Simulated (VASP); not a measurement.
Input of a VASP 6.6.1 run:

File INCAR:

```
PREC = Accurate
ENCUT = 520
EDIFF = 1E-8
ISMEAR = -1
SIGMA = 0.15
LREAL = F
LASPH = T
NELM = 80
ALGO = Normal
ISIF = 2
LWAVE = F
LCHARG = T
GGA = CA
IBRION = 8
NSW = 1
```

Contents of KPOINTS:

```
Automatic mesh
0
Gamma
  15 15 8
```

POSCAR

```
Ru
1.0
    2.6759343850      0.0000000000      0.0000000000
   -1.3379671925      2.3174271563      0.0000000000
    0.0000000000      0.0000000000      4.2262149603
Ru
2
Direct
    0.3333333333      0.6666666667      0.2500000000
    0.6666666667      0.3333333333      0.7500000000
```

Potentials or basis: VASP PAW LDA potentials, release 64 (Ru_pv).

The run is started by

```sh
$ cat potpaw_LDA.64/Ru_pv/POTCAR > POTCAR
$ mpirun -np 1 vasp_std > vasp.out
```

(1) Predict the highest phonon frequency at Γ.

Answers

(1) 273 cm⁻¹.

Timing: the LDA phonon run behind this took 5.4 min of wall time on one MPI rank of Intel Xeon 6975P-C (Granite Rapids). The host was shared with other jobs, which can slow a run.

A second look at the settings:

There is a warning in the output of the VASP run above:

```
Your highest band is occupied at some k-points! Unless you are
performing a calculation for an insulator or semiconductor, without
unoccupied bands, you have included TOO FEW BANDS!! Please increase
the parameter NBANDS in file INCAR to ensure that the highest band
is unoccupied at all k-points. It is always recommended to include
a few unoccupied bands to accelerate the convergence of
molecular-dynamics runs (even for insulators or semiconductors),
since the presence of unoccupied bands improves wavefunction
prediction and helps to suppress 'band-crossings'.
```

With 18 bands the highest one wasn't always empty. A run without an empty band can't tell whether further states should be occupied, and if they should, its results are off.

So the calculation was run again with this line in the INCAR, and nothing else changed:

```
NBANDS = 26
```

The warning no longer appears.

|  | first run | second run |
| --- | --- | --- |
| highest mode of the calculated cell (cm⁻¹) | 273 | 273 |

Here the values hardly move, which could only be known by checking.

Both runs used VASP 6.6.1, the later one in a build with local bug fixes. The second took 6.5 min on one core of an Intel Xeon Platinum 8375C, on a shared host.
